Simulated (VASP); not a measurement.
# InP (F-43m) in VASP: notebook, part 2 of 2

VASP 6.6.1. Earlier steps stand in the parts before.

### 3 G0W0 quasiparticle levels, LDA

File POSCAR:

```
InP
1.0
    0.0000000000      2.9538133435      2.9538133435
    2.9538133435      0.0000000000      2.9538133435
    2.9538133435      2.9538133435      0.0000000000
In P
1 1
Direct
    0.0000000000      0.0000000000      0.0000000000
    0.2500000000      0.2500000000      0.2500000000
```

File INCAR.step1:

```
SYSTEM = InP
PREC = Accurate
ENCUT = 500
EDIFF = 1E-8
ISMEAR = 0
SIGMA = 0.01
LREAL = .FALSE.
LASPH = .TRUE.
NELM = 80
ALGO = Normal
LWAVE = .TRUE.
LCHARG = .FALSE.
```

File INCAR.step2:

```
SYSTEM = InP
PREC = Accurate
ENCUT = 500
EDIFF = 1E-8
ISMEAR = 0
SIGMA = 0.01
LREAL = .FALSE.
LASPH = .TRUE.
NELM = 1
ALGO = Exact
LWAVE = .TRUE.
LCHARG = .FALSE.
NBANDS = 77
LOPTICS = .TRUE.
ISTART = 1
```

File INCAR.step3:

```
SYSTEM = InP
PREC = Accurate
ENCUT = 500
EDIFF = 1E-8
ISMEAR = 0
SIGMA = 0.01
LREAL = .FALSE.
LASPH = .TRUE.
ALGO = EVGW0
LWAVE = .FALSE.
LCHARG = .FALSE.
NELMGW = 1
NBANDS = 77
ENCUTGW = 60
NOMEGA = 48
PRECFOCK = Fast
ISTART = 1
NBANDSGW = 17
```

File KPOINTS:

```
regular mesh
0
G
  2 2 2
  0 0 0
```

Potentials or basis: VASP PAW LDA potentials, release 64 (In_d_GW, P_GW).

The run is started by

```sh
$ cat potpaw_LDA.64/In_d_GW/POTCAR potpaw_LDA.64/P_GW/POTCAR > POTCAR
$ cp INCAR.step1 INCAR
$ mpirun -np 1 vasp_std > vasp.out
$ cp INCAR.step2 INCAR
$ mpirun -np 1 vasp_std > vasp.out
$ cp INCAR.step3 INCAR
$ mpirun -np 1 vasp_std > vasp.out
```

OUTCAR:

```text
SYSTEM = InP
   PREC = Accurate
   ENCUT = 500
   EDIFF = 1E-8
   ISMEAR = 0
   LREAL = .FALSE.
   LASPH = .TRUE.
   NELMGW = 1
   ENCUTGW = 60
   PRECFOCK = Fast
   ISTART = 1

 ion  position               nearest neighbor table
   1  0.000  0.000  0.000-   2 2.56   2 2.56   2 2.56   2 2.56
   2  0.250  0.250  0.250-   1 2.56   1 2.56   1 2.56   1 2.56

  LATTYP: Found a face centered cubic cell.
 ALAT       =     5.9076266870

  Lattice vectors:

 A1 = (   0.0000000000,   2.9538133435,   2.9538133435)
 A2 = (   2.9538133435,   0.0000000000,   2.9538133435)
 A3 = (   2.9538133435,   2.9538133435,   0.0000000000)

Analysis of symmetry for initial positions (statically):
=====================================================================
 Subroutine PRICEL returns:
 Original cell was already a primitive cell.

 Routine SETGRP: Setting up the symmetry group for a
 face centered cubic supercell.

[... 118 lines left out ...]
  Fermi-wavevector in a.u.,A,eV,Ry     =   1.152850  2.178570 18.082986  1.329062
  Thomas-Fermi vector in A             =   2.289498
   LORBIT       =      0    0 simple, 1 ext, 2 COOP (PROOUT), +10 PAW based schemes
   GGA     = CA    functional components
   LHFCALC =     T    Hartree Fock is set to
   PRECFOCK=fast      Normal, Fast or Accurate (Low or Medium for compatibility)
   ENCUT4O =  -1.0   cutoff for four orbital integrals eV
   NKREDX  =     1    reduce k-point grid by
   NKREDY  =     1    reduce k-point grid by
   NKREDZ  =     1    reduce k-point grid by
   AEXX    =    1.0000 exact exchange contribution
   HFSCREEN=    0.0000 screening length (either q_TF or 0.3 A-1)
   HFSCREENC=   0.0000 screening length for correlation (either q_TF or 0.3 A-1)
   ENCUTFOCK=  -1.0 apply spherical cutoff to Coloumb kernel
   IVDW    =     0    specifies the selected vdW correction
   LEPSILON=     F    determine dielectric tensor
   LRPA    =     F    only Hartree local field effects (RPA)
   LRPAFORCE           =     F    calculate RPA forces
   ENCUTGW             =  60.0    cutoff for response function in eV
   ENCUTGWSOFT         =  48.0    soft cutoff for Coulomb kernel in GW response function in eV
   ENCUTLF             =  -1.0    cutoff for local field effects
   NELMGW              =     1    number of iterations in solving QP/BSE equation
   NELMHF              =     1    number of iterations in the inner HF iteration
   NKREDLFX            =     1    NKREDLFY  =   1   NKREDLFZ  =   1
 non-spin polarized calculation
 Gauss-broadening in eV      SIGMA  =   0.01
  energy-cutoff  :      500.00
  volume of cell :       51.54
 maximum number of plane-waves:      1363
  NGX = 18; NGY = 18; NGZ = 18
   NGX = 15   NGY = 15   NGZ = 15
 maximum number of plane-waves:        59
 NGX is ok and might be reduce to    14

 QP shifts <psi_nk| G(iteration)W_0 |psi_nk>: iteration 1
 for sc-GW calculations column KS-energies equals QP-energies in previous step
 and V_xc(KS)=  KS-energies - (<T + V_ion + V_H > + <T+V_H+V_ion>^1  + <V_x>^1)

 k-point   1 :       0.0000    0.0000    0.0000
  band No.  KS-energies  QP-energies   sigma(KS)   V_xc(KS)     V^pw_x(r,r')   Z            occupation Imag(sigma)

      1     -10.7056     -12.4620     -18.9424     -16.6062     -25.3736       0.7518       2.0000       0.4588
      2     -10.7056     -12.4620     -18.9424     -16.6062     -25.3736       0.7518       2.0000       0.4588
      3     -10.7056     -12.4620     -18.9424     -16.6062     -25.3736       0.7518       2.0000       0.4588
      4     -10.5804     -12.3476     -19.0148     -16.6689     -25.3447       0.7533       2.0000       0.3998
      5     -10.5804     -12.3476     -19.0148     -16.6689     -25.3447       0.7533       2.0000       0.3998
      6      -7.5672      -7.6655     -11.5300     -11.3950     -17.9513       0.7285       2.0000       1.2814
[... 38 lines left out ...]
      3     -10.6119     -12.3912     -19.0671     -16.7148     -25.4676       0.7564       2.0000       0.4342
      4     -10.6119     -12.3912     -19.0671     -16.7148     -25.4676       0.7564       2.0000       0.4342
      5     -10.5484     -12.3227     -19.0496     -16.7048     -25.3804       0.7567       2.0000       0.3924
      6      -5.1565      -5.3143     -12.6297     -12.4157     -18.3476       0.7372       2.0000       0.9059
[... 9 lines left out ...]
     16      15.3525      16.0634      -9.6693     -10.5452      -4.3462       0.8117       0.0000      -0.4774
     17      15.3525      16.0634      -9.6693     -10.5452      -4.3462       0.8117       0.0000      -0.4774
```

OUTCAR.step2:

```text
SYSTEM = InP
   PREC = Accurate
   ENCUT = 500
   EDIFF = 1E-8
[... 603 lines left out ...]
  --------------------------------------------------------------------------------------------------------------
     0.00000  -857.20342  -857.20342  -857.20342     0.00000     0.00000     0.00000
     0.91424  -379.28485  -379.28485  -379.28485     0.00000     0.00000     0.00000
     1.82848    46.13619    46.13619    46.13619     0.00000     0.00000     0.00000
     2.74271   -62.49027   -62.49027   -62.49027    -0.00000    -0.00000    -0.00000
     3.65695    -4.83119    -4.83119    -4.83119    -0.00000    -0.00000    -0.00000
     4.57119   -41.65187   -41.65187   -41.65187    -0.00000    -0.00000    -0.00000
[... 92 lines left out ...]
    89.59534     0.84843     0.84843     0.84843    -0.00000     0.00000     0.00000
    90.50958     0.85220     0.85220     0.85220    -0.00000     0.00000     0.00000
```

Wall time 39 s (1 thread of Intel Xeon 6975P-C, shared host); peak memory 0.41 GiB.

Results:

- Band gap on the k mesh, mean-field level: 0.22 eV, direct
- Quasiparticle gap: 0.94 eV
- Least direct quasiparticle gap: 0.94 eV

Mean-field levels at points of the mesh, in eV from the valence-band top:
| k point | band 6 | band 7 | band 8 | band 9 | band 10 | band 11 | band 12 | band 13 |
| --- | --- | --- | --- | --- | --- | --- | --- | --- |
| (0.00, 0.00, 0.00) | -11.45 | 0.00 | 0.00 | 0.00 | 0.22 | 3.67 | 3.67 | 3.67 |
| (0.50, 0.00, 0.00) | -9.73 | -5.93 | -1.01 | -1.01 | 1.04 | 4.42 | 4.42 | 6.62 |
| (0.50, 0.50, 0.00) | -9.04 | -6.00 | -2.39 | -2.39 | 1.32 | 1.89 | 8.79 | 9.08 |

Caveat: the k points lie up to 0.92 Å⁻¹ apart; screening cutoff and mesh are small and nothing is extrapolated, so the quasiparticle values aren't converged; spin-orbit coupling is left out, which moves the levels of the heavy elements.

### 4 G0W0 quasiparticle levels, r2SCAN

POSCAR is that of step 3.

File INCAR.step1:

```
SYSTEM = InP
  ALGO = Normal
  EDIFF = 1E-8
  ENCUT = 500
  ISMEAR = 0
  LASPH = .True.
  LCHARG = .False.
  LMIXTAU = .True.
  LREAL = .False.
  LWAVE = .True.
  METAGGA = R2SCAN
  NELM = 80
  PREC = Accurate
  SIGMA = 0.01
```

File INCAR.step2:

```
SYSTEM = InP
  ALGO = Exact
  EDIFF = 1E-8
  ENCUT = 500
  ISMEAR = 0
  ISTART = 1
  LASPH = .True.
  LCHARG = .False.
  LMIXTAU = .True.
  LOPTICS = .True.
  LREAL = .False.
  LWAVE = .True.
  METAGGA = R2SCAN
  NBANDS = 39
  NELM = 1
  PREC = Accurate
  SIGMA = 0.01
```

File INCAR.step3:

```
SYSTEM = InP
  ALGO = EVGW0
  EDIFF = 1E-8
  ENCUT = 500
  ENCUTGW = 100.0
  ISMEAR = 0
  ISTART = 1
  LASPH = .True.
  LCHARG = .False.
  LMIXTAU = .True.
  LREAL = .False.
  LWAVE = .False.
  METAGGA = R2SCAN
  NBANDS = 39
  NBANDSGW = 17
  NELMGW = 1
  NOMEGA = 48
  PREC = Accurate
  PRECFOCK = Fast
  SIGMA = 0.01
```

File KPOINTS:

```
k-points
0
Gamma
  2 2 2
  0 0 0
```

Potentials or basis: VASP PAW PBE potentials, release 64 (In_d_GW, P_GW).

The run is started by

```sh
$ cat potpaw_PBE.64/In_d_GW/POTCAR potpaw_PBE.64/P_GW/POTCAR > POTCAR
$ cp INCAR.step1 INCAR
$ mpirun -np 1 vasp_std > vasp.out
$ cp INCAR.step2 INCAR
$ mpirun -np 1 vasp_std > vasp.out
$ cp INCAR.step3 INCAR
$ mpirun -np 1 vasp_std > vasp.out
```

OUTCAR:

```text
SYSTEM = InP
   EDIFF = 1E-8
   ENCUT = 500
   ENCUTGW = 100.0
   ISMEAR = 0
   ISTART = 1
   LASPH = .True.
   LREAL = .False.
   METAGGA = R2SCAN
   NELMGW = 1
   PREC = Accurate
   PRECFOCK = Fast

 ion  position               nearest neighbor table
   1  0.000  0.000  0.000-   2 2.56   2 2.56   2 2.56   2 2.56
   2  0.250  0.250  0.250-   1 2.56   1 2.56   1 2.56   1 2.56

  LATTYP: Found a face centered cubic cell.
 ALAT       =     5.9076266870

  Lattice vectors:

 A1 = (   0.0000000000,   2.9538133435,   2.9538133435)
 A2 = (   2.9538133435,   0.0000000000,   2.9538133435)
 A3 = (   2.9538133435,   2.9538133435,   0.0000000000)

Analysis of symmetry for initial positions (statically):
=====================================================================
 Subroutine PRICEL returns:
 Original cell was already a primitive cell.

 Routine SETGRP: Setting up the symmetry group for a
 face centered cubic supercell.

 Subroutine GETGRP returns: Found 24 space group operations
 (whereof 24 operations were pure point group operations)
 out of a pool of 48 trial point group operations.

The static configuration has the point symmetry T_d .

Analysis of symmetry for dynamics (positions and initial velocities):
=====================================================================
 Subroutine PRICEL returns:
 Original cell was already a primitive cell.

 Routine SETGRP: Setting up the symmetry group for a
 face centered cubic supercell.

 Subroutine GETGRP returns: Found 24 space group operations
 (whereof 24 operations were pure point group operations)
 out of a pool of 48 trial point group operations.

The dynamic configuration has the point symmetry T_d .

 Subroutine INISYM returns: Found 24 space group operations
 (whereof 24 operations are pure point group operations),
 and found     1 'primitive' translations

----------------------------------------------------------------------------------------

                                     Primitive cell

  volume of cell :      51.5441

  direct lattice vectors                    reciprocal lattice vectors
     0.000000000  2.953813343  2.953813343    -0.169272714  0.169272714  0.169272714
     2.953813343  0.000000000  2.953813343     0.169272714 -0.169272714  0.169272714
     2.953813343  2.953813343  0.000000000     0.169272714  0.169272714 -0.169272714

  length of vectors
     4.177322891  4.177322891  4.177322891     0.293188940  0.293188940  0.293188940

  position of ions in fractional coordinates (direct lattice)
     0.000000000  0.000000000  0.000000000
     0.250000000  0.250000000  0.250000000

  ion indices of the primitive-cell ions
   primitive index   ion index
                 1           1
                 2           2

----------------------------------------------------------------------------------------

 KPOINTS: k-points

Automatic generation of k-mesh.
 Grid dimensions read from file:
 generate k-points for:    2    2    2

 Generating k-lattice:

  Cartesian coordinates                     Fractional coordinates (reciprocal lattice)
    -0.084636357  0.084636357  0.084636357     0.500000000  0.000000000  0.000000000
     0.084636357 -0.084636357  0.084636357     0.000000000  0.500000000  0.000000000
     0.084636357  0.084636357 -0.084636357     0.000000000  0.000000000  0.500000000

  Length of vectors
     0.146594470  0.146594470  0.146594470

  Shift w.r.t. Gamma in fractional coordinates (k-lattice)
     0.000000000  0.000000000  0.000000000

 Subroutine IBZKPT returns following result:
 ===========================================

 Found      3 irreducible k-points:

 Following reciprocal coordinates:
            Coordinates               Weight
  0.000000  0.000000  0.000000      1.000000
  0.500000  0.000000  0.000000      4.000000
  0.500000  0.500000  0.000000      3.000000
   k-points           NKPTS =      3   k-points in BZ     NKDIM =      8   number of bands    NBANDS=     39
   number of dos      NEDOS =    301   number of ions     NIONS =      2
   total plane-waves  NPLWV =  27000
   dimension x,y,z NGX =    30 NGY =   30 NGZ =   30
   dimension x,y,z NGXF=    60 NGYF=   60 NGZF=   60
   ions per type =               1   1
   NGX,Y,Z   is equivalent  to a cutoff of  11.94, 11.94, 11.94 a.u.
   NGXF,Y,Z  is equivalent  to a cutoff of  23.88, 23.88, 23.88 a.u.
 SYSTEM =  InP
   PREC   = accura    normal or accurate (medium, high low for compatibility)
   ISTART =      1    job   : 0-new  1-cont  2-samecut
   ICHARG =      0    charge: 1-file 2-atom 10-const
   ISPIN  =      1    spin polarized calculation?
   LNONCOLLINEAR =      F non collinear calculations
   LSORBIT =      F    spin-orbit coupling
   LASPH  =      T    aspherical Exc in radial PAW
   ENCUT  =  500.0 eV  36.75 Ry    6.06 a.u.   7.62  7.62  7.62*2*pi/ulx,y,z
   NELM   =     60;   NELMIN=  2; NELMDL=  0     # of ELM steps
   EDIFF  = 0.1E-07   stopping-criterion for ELM
   LREAL  =      F    real-space projection
   EDIFFG = 0.1E-06   stopping-criterion for IOM
   NSW    =      0    number of steps for IOM
   IBRION =     -1    ionic relax: 0-MD 1-quasi-New 2-CG
   NFREE  =      0    steps in history (QN), initial steepest desc. (CG)
   ISIF   =      0    stress and relaxation
   ISYM   =      3    0-nonsym 1-usesym 2-fastsym
   POTIM  = 0.5000    time-step for ionic-motion
   TEBEG  =    0.0;   TEEND  =   0.0 temperature during run
   PSTRESS=    0.0 pullay stress
   NELECT =      18.0000    total number of electrons
   NUPDOWN=      -1.0000    fix difference up-down
   EMIN   =  10.00;   EMAX   =-10.00  energy-range for DOS
   EFERMI =   0.00;   METHOD = LEGACY
   ISMEAR =     0;   SIGMA  =   0.01  broadening in eV -4-tet -1-fermi 0-gaus
   EFERMI_NEDOS =   21; number of points for ismear=-14 and -15
   IALGO  =     38    algorithm
   IMIX   =      4    mixing-type and parameters
     AMIX     =   0.40;   BMIX     =  1.00
     AMIX_MAG =   1.60;   BMIX_MAG =  1.00
  volume/ion in A,a.u.               =      25.77       173.92
  Fermi-wavevector in a.u.,A,eV,Ry     =   1.152850  2.178570 18.082986  1.329062
  Thomas-Fermi vector in A             =   2.289498
   LORBIT       =      0    0 simple, 1 ext, 2 COOP (PROOUT), +10 PAW based schemes
   METAGGA = R2SCAN    functional components
   LHFCALC =     T    Hartree Fock is set to
   PRECFOCK=fast      Normal, Fast or Accurate (Low or Medium for compatibility)
   ENCUT4O =  -1.0   cutoff for four orbital integrals eV
   NKREDX  =     1    reduce k-point grid by
   NKREDY  =     1    reduce k-point grid by
   NKREDZ  =     1    reduce k-point grid by
   AEXX    =    1.0000 exact exchange contribution
   HFSCREEN=    0.0000 screening length (either q_TF or 0.3 A-1)
   HFSCREENC=   0.0000 screening length for correlation (either q_TF or 0.3 A-1)
   ENCUTFOCK=  -1.0 apply spherical cutoff to Coloumb kernel
   IVDW    =     0    specifies the selected vdW correction
   LEPSILON=     F    determine dielectric tensor
   LRPA    =     F    only Hartree local field effects (RPA)
   LRPAFORCE           =     F    calculate RPA forces
   ENCUTGW             = 100.0    cutoff for response function in eV
   ENCUTGWSOFT         =  80.0    soft cutoff for Coulomb kernel in GW response function in eV
   ENCUTLF             =  -1.0    cutoff for local field effects
   NELMGW              =     1    number of iterations in solving QP/BSE equation
   NELMHF              =     1    number of iterations in the inner HF iteration
   NKREDLFX            =     1    NKREDLFY  =   1   NKREDLFZ  =   1
 non-spin polarized calculation
 Gauss-broadening in eV      SIGMA  =   0.01
  energy-cutoff  :      500.00
  volume of cell :       51.54
 maximum number of plane-waves:      1363
  NGX = 18; NGY = 18; NGZ = 18
   NGX = 15   NGY = 15   NGZ = 15
 maximum number of plane-waves:       120
 NGX is ok and might be reduce to    14

 QP shifts <psi_nk| G(iteration)W_0 |psi_nk>: iteration 1
 for sc-GW calculations column KS-energies equals QP-energies in previous step
 and V_xc(KS)=  KS-energies - (<T + V_ion + V_H > + <T+V_H+V_ion>^1  + <V_x>^1)

 k-point   1 :       0.0000    0.0000    0.0000
  band No.  KS-energies  QP-energies   sigma(KS)   V_xc(KS)     V^pw_x(r,r')   Z            occupation Imag(sigma)

      1     -11.1929     -12.2025     -18.7358     -17.3584     -25.4709       0.7330       2.0000       0.4318
      2     -11.1929     -12.2025     -18.7358     -17.3584     -25.4709       0.7330       2.0000       0.4318
      3     -11.1929     -12.2025     -18.7358     -17.3584     -25.4709       0.7330       2.0000       0.4318
      4     -11.0475     -12.1029     -18.8466     -17.4155     -25.4624       0.7375       2.0000       0.3675
      5     -11.0475     -12.1029     -18.8466     -17.4155     -25.4624       0.7375       2.0000       0.3675
      6      -7.9991      -7.7083     -11.4566     -11.8800     -18.0278       0.6868       2.0000       1.2273
[... 9 lines left out ...]
     16      13.5133      14.1581      -9.0160      -9.8205      -4.4855       0.8015       0.0000      -0.3568
     17      15.2813      15.0817      -7.1321      -6.8778      -2.0206       0.7847       0.0000      -0.5393

 k-point   2 :       0.5000    0.0000    0.0000
  band No.  KS-energies  QP-energies   sigma(KS)   V_xc(KS)     V^pw_x(r,r')   Z            occupation Imag(sigma)

      1     -11.2909     -12.2454     -18.4680     -17.1698     -25.2607       0.7352       2.0000       0.5031
      2     -11.1555     -12.1780     -18.7761     -17.3856     -25.4866       0.7354       2.0000       0.4208
      3     -11.1555     -12.1780     -18.7761     -17.3856     -25.4866       0.7354       2.0000       0.4208
      4     -11.0341     -12.0952     -18.8731     -17.4383     -25.4887       0.7395       2.0000       0.3644
      5     -11.0341     -12.0952     -18.8731     -17.4383     -25.4887       0.7395       2.0000       0.3644
      6      -6.2505      -6.0656     -12.4551     -12.7200     -18.4421       0.6976       2.0000       0.9364
[... 9 lines left out ...]
     16      14.7875      15.4454      -9.0382      -9.8720      -4.2483       0.7890       0.0000      -0.4383
     17      16.5628      17.0393      -9.0414      -9.6538      -3.8041       0.7781       0.0000      -0.5888

 k-point   3 :       0.5000    0.5000    0.0000
  band No.  KS-energies  QP-energies   sigma(KS)   V_xc(KS)     V^pw_x(r,r')   Z            occupation Imag(sigma)

      1     -11.3546     -12.2901     -18.4034     -17.1301     -25.2293       0.7347       2.0000       0.5229
      2     -11.0932     -12.1343     -18.8350     -17.4241     -25.5036       0.7379       2.0000       0.3964
      3     -11.0932     -12.1343     -18.8350     -17.4241     -25.5036       0.7379       2.0000       0.3964
      4     -11.0932     -12.1343     -18.8350     -17.4241     -25.5036       0.7379       2.0000       0.3964
      5     -11.0139     -12.0778     -18.8876     -17.4517     -25.4992       0.7409       2.0000       0.3593
      6      -5.5682      -5.3808     -12.6700     -12.9293     -18.4706       0.7232       2.0000       0.9072
[... 9 lines left out ...]
     16      16.0216      16.5796      -9.1451      -9.8543      -4.3637       0.7868       0.0000      -0.4662
     17      16.0216      16.5796      -9.1451      -9.8543      -4.3637       0.7868       0.0000      -0.4662
```

Run time: 49 s. Hardware: 1 thread of AMD EPYC 9R45 (Zen 5), shared host; peak memory 0.39 GiB.

Results:

```
Band gap on the k mesh, mean-field level : 0.92 eV, direct
Quasiparticle gap                        : 1.25 eV
Least direct quasiparticle gap           : 1.25 eV
```

Mean-field levels at points of the mesh, in eV from the valence-band top:
| k point | band 7 | band 8 | band 9 | band 10 | band 11 | band 12 |
| --- | --- | --- | --- | --- | --- | --- |
| (0.00, 0.00, 0.00) | 0.00 | 0.00 | 0.00 | 0.92 | 4.22 | 4.22 |
| (0.50, 0.00, 0.00) | -5.90 | -1.01 | -1.01 | 1.63 | 4.93 | 4.93 |
| (0.50, 0.50, 0.00) | -5.94 | -2.40 | -2.40 | 1.79 | 2.35 | 9.68 |

Caveat: the k points lie up to 0.92 Å⁻¹ apart; screening cutoff and mesh are small and nothing is extrapolated, so the quasiparticle values aren't converged; spin-orbit coupling is left out, which moves the levels of the heavy elements.

Refining the calculation:

There is a warning in the output of one of the VASP runs behind these results (InP, GW on r2SCAN, 2×2×2 mesh):

```
Automatic setting of frequency mesh for GW failed. Frequency mesh
properly not suitable for determining QP energies. Consider
increasing number of kpoints.
```

The frequency grid, with NOMEGA = 48 and OMEGAMAX left to VASP, is too coarse for a Kohn–Sham gap of 0.92 eV. The warning speaks of k-points, but it appears when OMEGAMAX/NOMEGA is more than about half the Kohn–Sham gap, and a denser frequency grid ends it on the same k mesh.

The run was repeated with these lines in the INCAR, and nothing else changed:

```
NOMEGA = 96
OMEGAMAX = 30
```

The warning no longer appears. A third run, with NOMEGA = 192, tests whether that is enough.

|  | first run | second run | third run |
| --- | --- | --- | --- |
| quasiparticle gap (eV) | 1.25 | 1.21 | 1.14 |

The gap is not yet settled: the two finer grids differ by 0.07 eV. VASP's default broadening (CSHIFT) shrinks with the grid's spacing, so finer grids also sharpen the poles, and the three values, 1.14 to 1.25 eV, show the uncertainty from this source. The k mesh, the bands and the response cutoff are unchanged, so this says nothing about their convergence.

All runs used VASP 6.6.1, the later ones in a build with local bug fixes that don't change this comparison. The second took 95 s on one core of an Intel Xeon Platinum 8375C, on a shared host.
